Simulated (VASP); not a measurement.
Wanted: the native input for a VASP 6.6.1 run.

| Item | Value |
| --- | --- |
| Task | single point |
| Functional | LDA |
| Potentials or basis | VASP PAW LDA potentials, release 64 (Mg_sv, O) |
| Cutoff | 600 eV |
| k mesh | 10 × 10 × 10 |
| Occupations | gaussian, width 0.01 eV |
| Spin | no spin polarisation |
| Dipole correction | no |
| Further INCAR settings | ALGO = Normal; EDIFF = 1e-06; NBANDS = 15 |

The structure of MgO lies in POSCAR:

```
MgO
1.0
    2.0691942543      2.0691942543      0.0000000000
   -2.0691942543      2.0691942543      0.0000000000
    0.0000000000      2.0691942543      2.0858309921
Mg O
1 1
Direct
    0.0000000000      0.0000000000      0.0000000000
    0.5000000000      0.5000000000      0.0000000000
```

This cell differs from its parent crystal: in-plane strain -0.005, then relaxed in part.

The input as run:

INCAR

```
PREC = Accurate ; ENCUT = 600
EDIFF = 1E-6 ; ISMEAR = 0
SIGMA = 0.01 ; LREAL = F
LASPH = T ; NELM = 120
ALGO = Normal ; ISIF = 2
LWAVE = F ; LCHARG = F
NBANDS = 15 ; GGA_COMPAT = F
```

KPOINTS

```
regular mesh
0
Gamma
  10 10 10
```

Potentials or basis: VASP PAW LDA potentials, release 64 (Mg_sv, O).

Command:

```console
$ cat potpaw_LDA.64/Mg_sv/POTCAR potpaw_LDA.64/O/POTCAR > POTCAR
$ mpirun -np 1 vasp_std > vasp.out
```

It gave:

```
Pressure               : 1.7 GPa
Band gap on the k mesh : 5.12 eV, direct
```

Caveat: the cell differs from its parent crystal (in-plane strain -0.005, then relaxed in part); the cutoff is under 1.25 times the usual one of these potentials, so pressure, stress and relaxed cells hold a basis-set (Pulay) error.

It took 17 s on 1 thread of Intel(R) Xeon(R) Platinum 8375C CPU @ 2.90GHz (Ice Lake) (shared host), peak memory 0.14 GiB.

A closer look at the VASP input:

There is a fault in the input of the VASP run above. ENCUT = 600 eV leaves little margin over the default cutoff (ENMAX) of the Mg_sv potential. An incomplete basis shows most in the stress, where it acts as a false pressure (Pulay stress), and so also in a relaxed cell. The usual choice for stresses is about 1.3 times the largest ENMAX.

So the calculation was run again with this line in the INCAR, and nothing else changed:

```
ENCUT = 650
```

|  | first run | second run |
| --- | --- | --- |
| pressure (GPa) | 1.66 | 1.27 |
| gap on the k mesh (eV) | 5.12 | 5.12 |

With the change the pressure falls by 0.39 GPa. As far as this setting goes, the second run's values are the better ones. The other settings and the input cell are as before, and weren't tested.

Both runs used VASP 6.6.1, the later one in a build with local bug fixes that don't change this comparison. The second took 16 s on one core of an Intel Xeon Platinum 8259CL, on a shared host.
